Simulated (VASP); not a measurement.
# MgO (Cm) in VASP: further runs, part 2 of 2

VASP 6.6.1. Earlier steps stand in the parts before.

### 3 Single point, PBEsol (atom 1 (Mg) moved by -0.424 Å along [1 1 0] and -0.530 Å along [0 0 1])

INCAR

```
ALGO = Normal ; EDIFF = 1E-6
ENCUT = 600 ; GGA = PS
GGA_COMPAT = False ; ISIF = 2
ISMEAR = 0 ; LASPH = True
LCHARG = False ; LREAL = False
LWAVE = False ; NBANDS = 42
NELM = 120 ; PREC = Accurate
SIGMA = 0.05
```

KPOINTS

```
k-points
0
Gamma
  6 6 6
```

POSCAR

```
MgO
1.0
    4.2149416169      0.0000000000      0.0000000000
    0.0000000000     -4.2149416169      0.0000000000
    0.0000000000      0.0000000000     -4.2149416169
Mg O
4 4
Direct
   -0.0711310624      0.0711310624      0.1257431415
    0.5000000000      0.5000000000      0.0000000000
    0.5000000000      0.0000000000      0.5000000000
    0.0000000000      0.5000000000      0.5000000000
    0.5000000000      0.0000000000      0.0000000000
    0.0000000000      0.5000000000      0.0000000000
    0.0000000000      0.0000000000      0.5000000000
    0.5000000000      0.5000000000      0.5000000000
```

Potentials or basis: VASP PAW PBE potentials, release 64 (Mg_sv, O).

The run is started by

```
cat potpaw_PBE.64/Mg_sv/POTCAR potpaw_PBE.64/O/POTCAR > POTCAR
mpirun -np 1 vasp_std > vasp.out
```

OUTCAR:

```text
EDIFF = 1E-6
   ENCUT = 600
   GGA = PS
   ISIF = 2
   ISMEAR = 0
   LASPH = True
   LREAL = False
   NELM = 120
   PREC = Accurate

 ion  position               nearest neighbor table
   1  0.929  0.071  0.126-   7 1.63   6 1.91   5 1.91
   2  0.500  0.500  0.000-   5 2.11   6 2.11   8 2.11   8 2.11   5 2.11   6 2.11
   3  0.500  0.000  0.500-   5 2.11   7 2.11   8 2.11   5 2.11   8 2.11   7 2.11
   4  0.000  0.500  0.500-   6 2.11   7 2.11   8 2.11   6 2.11   7 2.11   8 2.11
   5  0.500  0.000  0.000-   1 1.91   2 2.11   3 2.11   3 2.11   2 2.11
   6  0.000  0.500  0.000-   1 1.91   2 2.11   4 2.11   4 2.11   2 2.11
   7  0.000  0.000  0.500-   1 1.63   3 2.11   4 2.11   4 2.11   3 2.11
   8  0.500  0.500  0.500-   2 2.11   3 2.11   4 2.11   2 2.11   3 2.11   4 2.11

  LATTYP: Found a simple cubic cell.
 ALAT       =     4.2149416169

  Lattice vectors:

 A1 = (   4.2149416169,   0.0000000000,   0.0000000000)
 A2 = (   0.0000000000,  -4.2149416169,   0.0000000000)
 A3 = (   0.0000000000,   0.0000000000,  -4.2149416169)

Analysis of symmetry for initial positions (statically):
=====================================================================
 Subroutine PRICEL returns:
 Original cell was already a primitive cell.

 Routine SETGRP: Setting up the symmetry group for a
 simple cubic supercell.

 Subroutine GETGRP returns: Found  2 space group operations
 (whereof  2 operations were pure point group operations)
 out of a pool of 48 trial point group operations.

The static configuration has the point symmetry C_1h.

Analysis of symmetry for dynamics (positions and initial velocities):
=====================================================================
 Subroutine PRICEL returns:
 Original cell was already a primitive cell.

 Routine SETGRP: Setting up the symmetry group for a
 simple cubic supercell.

 Subroutine GETGRP returns: Found  2 space group operations
 (whereof  2 operations were pure point group operations)
[... 135 lines left out ...]
  volume/ion in A,a.u.               =       9.36        63.17
  Fermi-wavevector in a.u.,A,eV,Ry     =   1.553614  2.935906 32.840626  2.413718
  Thomas-Fermi vector in A             =   2.657820
   LORBIT       =      0    0 simple, 1 ext, 2 COOP (PROOUT), +10 PAW based schemes
   GGA     = PS    functional components
   LHFCALC =     F    Hartree Fock is set to
   AEXX    =    0.0000 exact exchange contribution
   IVDW    =     0    specifies the selected vdW correction
   LEPSILON=     F    determine dielectric tensor
   LRPA    =     F    only Hartree local field effects (RPA)
 non-spin polarized calculation
 Gauss-broadening in eV      SIGMA  =   0.05
  energy-cutoff  :      600.00
  volume of cell :       74.88
 maximum number of plane-waves:      2517
 NGX is ok and might be reduce to    36
   NGX = 17   NGY = 17   NGZ = 17

 number of electron      64.0000012 magnetization

 Free energy of the ion-electron system (eV)
  ---------------------------------------------------
  ext. energy  EPLUGINS =         0.00000000
  ---------------------------------------------------
  free energy    TOTEN  =       -47.29613129 eV

  energy without entropy =      -47.29613129  energy(sigma->0) =      -47.29613129

 E-fermi :   3.0598     XC(G=0): -11.5445

 val. band max:        2.7927479078   @ k =   0.0000   0.0000   0.0000
 cond. band min:       7.2507706600   @ k =   0.0000   0.0000   0.0000
 fundamental gap:      4.4580227522
 Fermi energy:         3.0598214952

 k-point     1 :       0.0000    0.0000    0.0000
  band No.  band energies     occupation
      1     -69.3622      2.00000
      2     -69.3557      2.00000
      3     -69.1248      2.00000
      4     -68.7987      2.00000
      5     -36.3858      2.00000
      6     -36.3651      2.00000
[... 1069 lines left out ...]
     41      15.2150      0.00000
     42      15.9459      0.00000

 [... further k-points ...]
[... 5 lines left out ...]
  --------------------------------------------------------------------------------------
  -------------------------------------------------------------------------------------
  Total        3.3268472      3.3268472     11.9124186     -0.1769297     -1.5301815     -1.5301813
  in kB       71.1817634     71.1817634    254.8800468     -3.7856162    -32.7400117    -32.7400083
  external PRESSURE =     132.4145246 kB  Pullay stress =       0.0000000 kB

 VOLUME and BASIS-vectors are now :
 -----------------------------------------------------------------------------
  energy-cutoff  :      600.00
  volume of cell :       74.88
      direct lattice vectors                 reciprocal lattice vectors
     4.214941617  0.000000000  0.000000000     0.237251210  0.000000000  0.000000000
     0.000000000 -4.214941617  0.000000000     0.000000000 -0.237251210  0.000000000
     0.000000000  0.000000000 -4.214941617     0.000000000  0.000000000 -0.237251210

 POSITION                                       TOTAL-FORCE (eV/Angst)
 -----------------------------------------------------------------------------------
      3.91513     -0.29981     -0.53000         1.638554      1.638554      9.708546
      2.10747     -2.10747      0.00000        -0.806842     -0.806842      0.467830
      2.10747      0.00000     -2.10747        -1.265655      0.395956     -1.614641
      0.00000     -2.10747     -2.10747         0.395956     -1.265655     -1.614641
      2.10747      0.00000      0.00000        -0.581343     -0.281736     -0.577330
      0.00000     -2.10747      0.00000        -0.281736     -0.581343     -0.577330
      0.00000      0.00000     -2.10747         0.733118      0.733118     -5.994619
      2.10747     -2.10747     -2.10747         0.167948      0.167948      0.202187
 -----------------------------------------------------------------------------------
    total drift:                               -0.001166     -0.001166     -0.000725

  FREE ENERGIE OF THE ION-ELECTRON SYSTEM (eV)
  ---------------------------------------------------
  free  energy   TOTEN  =       -47.2961312914 eV

  energy  without entropy=      -47.2961312914  energy(sigma->0) =      -47.29613129
```

Wall time 2.1 min (1 thread of AMD EPYC 9R45 (Zen 5), shared host); peak memory 0.29 GiB.

Results:

* Free energy: -47.2961 eV
* Pressure: 13.2 GPa
* Largest force: 9.981 eV/Å
* Band gap on the k mesh: 4.46 eV

Forces on the atoms (eV/Å):
```
Mg   1.639  1.639  9.709
Mg  -0.807 -0.807  0.468
Mg  -1.266  0.396 -1.615
Mg   0.396 -1.266 -1.615
O   -0.581 -0.282 -0.577
O   -0.282 -0.581 -0.577
O    0.733  0.733 -5.995
O    0.168  0.168  0.202
```

Levels at points of the mesh, in eV from the valence-band top:
```csv
k point,band 28,band 29,band 30,band 31,band 32,band 33,band 34,band 35,band 36,band 37
"(0.00, 0.00, 0.00)",-1.34,-1.28,-0.17,-0.15,0.00,4.46,8.31,9.01,9.03,9.50
"(0.50, 0.00, 0.00)",-1.62,-0.89,-0.86,-0.82,-0.67,7.60,7.96,9.98,10.69,11.15
"(0.00, 0.00, 0.50)",-1.67,-1.09,-1.07,-0.65,-0.52,7.35,8.03,9.88,10.91,10.97
"(0.50, 0.50, 0.00)",-1.72,-1.02,-0.99,-0.67,-0.25,8.65,9.10,9.32,9.54,10.88
"(0.00, 0.50, 0.50)",-1.64,-0.96,-0.81,-0.74,-0.36,8.53,9.09,9.43,9.67,10.63
"(0.50, 0.50, 0.50)",-0.82,-0.78,-0.64,-0.39,-0.23,7.21,7.62,7.80,7.90,11.68
```

Caveat: the cell differs from its parent crystal (atom 1 (Mg) moved by -0.424 Å along [1 1 0] and -0.530 Å along [0 0 1]); the cutoff is under 1.25 times the usual one of these potentials, so pressure, stress and relaxed cells hold a basis-set (Pulay) error; the cell stands under pressure; the PAW data sets were made with another functional, which shifts forces and pressure a little.

### 4 Single point, PBEsol (atom 1 (Mg) moved by -0.212 Å along [1 1 0] and -0.530 Å along [0 0 1])

INCAR

```
SYSTEM = MgO
PREC     = Accurate       ! precision mode
ENCUT    = 750            ! plane-wave cutoff, eV
EDIFF    = 1E-6           ! SCF threshold, eV
ISMEAR   = 0              ! smearing method
SIGMA    = 0.05           ! smearing width, eV
LREAL    = .FALSE.        ! projectors in reciprocal space
LASPH    = .TRUE.         ! aspherical terms in the spheres
NELM     = 120            ! most SCF steps
ALGO     = Normal         ! electronic algorithm
ISIF     = 2              ! what is computed and relaxed
LWAVE    = .FALSE.        ! write WAVECAR
LCHARG   = .TRUE.         ! write CHGCAR
GGA      = PS             ! functional
LELF     = .TRUE.         ! ELF
LVHAR    = .TRUE.       
NBANDS   = 42             ! bands
GGA_COMPAT= .FALSE.
```

KPOINTS

```
regular mesh
0
G
  6 6 6
  0 0 0
```

Changes to POSCAR since step 3:

```diff
@@ -8,3 +8,3 @@
 Direct
-   -0.0711310624      0.0711310624      0.1257431415
+   -0.0355655312      0.0355655312      0.1257431415
     0.5000000000      0.5000000000      0.0000000000
```

The run is started by

```
cat potpaw_PBE.64/Mg_sv/POTCAR potpaw_PBE.64/O/POTCAR > POTCAR
mpirun -np 1 vasp_std > vasp.out
```

It took 4.3 min on 1 thread of Intel Xeon Platinum 8488C (Sapphire Rapids), shared host; peak memory 0.41 GiB.

It converged, with:

| Quantity | Value |
| --- | --- |
| Free energy | -47.5694 eV |
| Pressure | 11.4 GPa |
| Largest force | 12.011 eV/Å |
| Band gap on the k mesh | 4.50 eV |

Forces in eV/Å, atoms in the order of the input:
```
Mg   0.528  0.528 11.988
Mg  -0.348 -0.348  0.371
Mg  -0.653  0.178 -1.441
Mg   0.178 -0.653 -1.441
O   -0.121 -0.197 -0.799
O   -0.197 -0.121 -0.799
O    0.541  0.541 -8.031
O    0.072  0.072  0.152
```

Stress tensor (GPa, compression positive):
```
 2.16  0.05 -1.90
 0.05  2.16 -1.90
-1.90 -1.90 30.00
```

Levels at points of the mesh, in eV from the valence-band top:
```
           k point  band 30  band 31  band 32  band 33  band 34  band 35
(0.00, 0.00, 0.00)    -0.08    -0.04     0.00     4.50     8.65     8.99
(0.50, 0.00, 0.00)    -0.75    -0.72    -0.69     7.77     7.95    10.33
(0.00, 0.00, 0.50)    -1.06    -0.54    -0.50     7.37     8.06    10.11
(0.50, 0.50, 0.00)    -0.97    -0.53    -0.27     8.96     9.12     9.33
(0.00, 0.50, 0.50)    -0.71    -0.64    -0.45     8.72     9.06     9.50
(0.50, 0.50, 0.50)    -0.53    -0.51    -0.26     7.43     7.55     7.82
```

Caveat: the cell differs from its parent crystal (atom 1 (Mg) moved by -0.212 Å along [1 1 0] and -0.530 Å along [0 0 1]); the cell stands under pressure; the PAW data sets were made with another functional, which shifts forces and pressure a little.

### 5 Single point, PBEsol (atom 1 (Mg) moved by -0.424 Å along [1 1 0] and -0.530 Å along [0 0 1])

INCAR

```
ALGO = Normal ; EDIFF = 1E-6
ENCUT = 750 ; GGA = PS
GGA_COMPAT = False ; ISIF = 2
ISMEAR = 0 ; LASPH = True
LCHARG = False ; LREAL = False
LWAVE = False ; NBANDS = 42
NELM = 120 ; PREC = Accurate
SIGMA = 0.05
```

KPOINTS

```
k-points
0
Gamma
  6 6 6
```

Changes to POSCAR since step 4:

```diff
@@ -8,3 +8,3 @@
 Direct
-   -0.0355655312      0.0355655312      0.1257431415
+   -0.0711310624      0.0711310624      0.1257431415
     0.5000000000      0.5000000000      0.0000000000
```

The run is started by

```
cat potpaw_PBE.64/Mg_sv/POTCAR potpaw_PBE.64/O/POTCAR > POTCAR
mpirun -np 1 vasp_std > vasp.out
```

Run time: 4.2 min. Hardware: 1 thread of Intel Xeon Platinum 8259CL at 2.50GHz (Skylake/Cascade Lake), shared host; peak memory 0.41 GiB.

It converged, with:

```yaml
Free_energy: -47.2644 eV
Pressure: 12.9 GPa
Largest_force: 9.967 eV/Å
Band_gap_on_the_k_mesh: 4.45 eV
```

Forces on the atoms (eV/Å):
```
Mg   1.636  1.636  9.695
Mg  -0.806 -0.806  0.467
Mg  -1.265  0.395 -1.613
Mg   0.395 -1.265 -1.613
O   -0.577 -0.282 -0.578
O   -0.282 -0.577 -0.578
O    0.731  0.731 -5.981
O    0.168  0.168  0.202
```

Stress tensor (GPa, compression positive):
```
 6.79 -0.37 -3.26
-0.37  6.79 -3.26
-3.26 -3.26 25.13
```

Levels at points of the mesh, in eV from the valence-band top:
| k point | band 29 | band 30 | band 31 | band 32 | band 33 | band 34 | band 35 | band 36 |
| --- | --- | --- | --- | --- | --- | --- | --- | --- |
| (0.00, 0.00, 0.00) | -1.28 | -0.17 | -0.15 | 0.00 | 4.45 | 8.32 | 9.01 | 9.03 |
| (0.50, 0.00, 0.00) | -0.89 | -0.86 | -0.82 | -0.67 | 7.59 | 7.95 | 9.98 | 10.69 |
| (0.00, 0.00, 0.50) | -1.09 | -1.07 | -0.65 | -0.52 | 7.34 | 8.02 | 9.88 | 10.91 |
| (0.50, 0.50, 0.00) | -1.02 | -0.99 | -0.66 | -0.25 | 8.65 | 9.10 | 9.32 | 9.54 |
| (0.00, 0.50, 0.50) | -0.96 | -0.81 | -0.74 | -0.36 | 8.53 | 9.09 | 9.43 | 9.67 |
| (0.50, 0.50, 0.50) | -0.78 | -0.64 | -0.39 | -0.23 | 7.22 | 7.63 | 7.80 | 7.90 |

Caveat: the cell differs from its parent crystal (atom 1 (Mg) moved by -0.424 Å along [1 1 0] and -0.530 Å along [0 0 1]); the cell stands under pressure; the PAW data sets were made with another functional, which shifts forces and pressure a little.

### 6 Summary

| cell | cutoff (eV) | mended | gap on the mesh (eV) | pressure (GPa) | largest force (eV/Å) |
| --- | --- | --- | --- | --- | --- |
| as given, atomic positions A | 600 | - | 4.51 | 11.8 | 12.03 |
| as given, atomic positions B | 600 | - | 4.46 | 13.2 | 9.98 |
| as given, atomic positions A | 750 | yes | 4.50 | 11.4 | 12.01 |
| as given, atomic positions B | 750 | yes | 4.45 | 12.9 | 9.97 |

Alike in all rows: task single point; level PBEsol; potentials or basis VASP PAW PBE potentials, release 64 (Mg_sv, O); no spin polarisation; k mesh 6 × 6 × 6; smearing gaussian 0.05 eV.

Caveats: the cell stands under pressure; the PAW data sets were made with another functional, which shifts forces and pressure a little; the cutoff is under 1.25 times the usual one of these potentials, so pressure, stress and relaxed cells hold a basis-set (Pulay) error (at least some runs).

Absolute energies hang on the potentials; compare differences alone.

Refining the calculation:

A setting needs another look in some of the VASP runs behind these results. With these potentials the plane-wave cutoff is too low for an accurate stress. An incomplete basis shows most in the stress, where it acts as a false pressure (Pulay stress), and so also in a relaxed cell. The usual choice for stresses is about 1.3 times the largest ENMAX.

Each run in the table below was done again with the change shown and all else as before. No other runs are compared here.

| run | change | quantity | first run | second run |
| --- | --- | --- | --- | --- |
| step 3: MgO, PBEsol, 6×6×6 mesh, Mg_sv | ENCUT 600 → 650 | pressure (GPa) | 13.24 | 12.85 |
| MgO, PBEsol, 6×6×6 mesh, Mg_sv, LELF .TRUE., LVHAR .TRUE.; its input isn't in this part, but step 6 uses its results | ENCUT 600 → 650 | pressure (GPa) | 11.77 | 11.38 |

As far as this setting goes, the second runs' values are the better ones. The other settings and the input cells are as before, and weren't tested. What the text above works out from the first values needs another look.

All runs used VASP 6.6.1, the later ones in a build with local bug fixes that don't change this comparison. The second runs took 130 s to 193 s each on one core of an Intel Xeon, on a shared host.
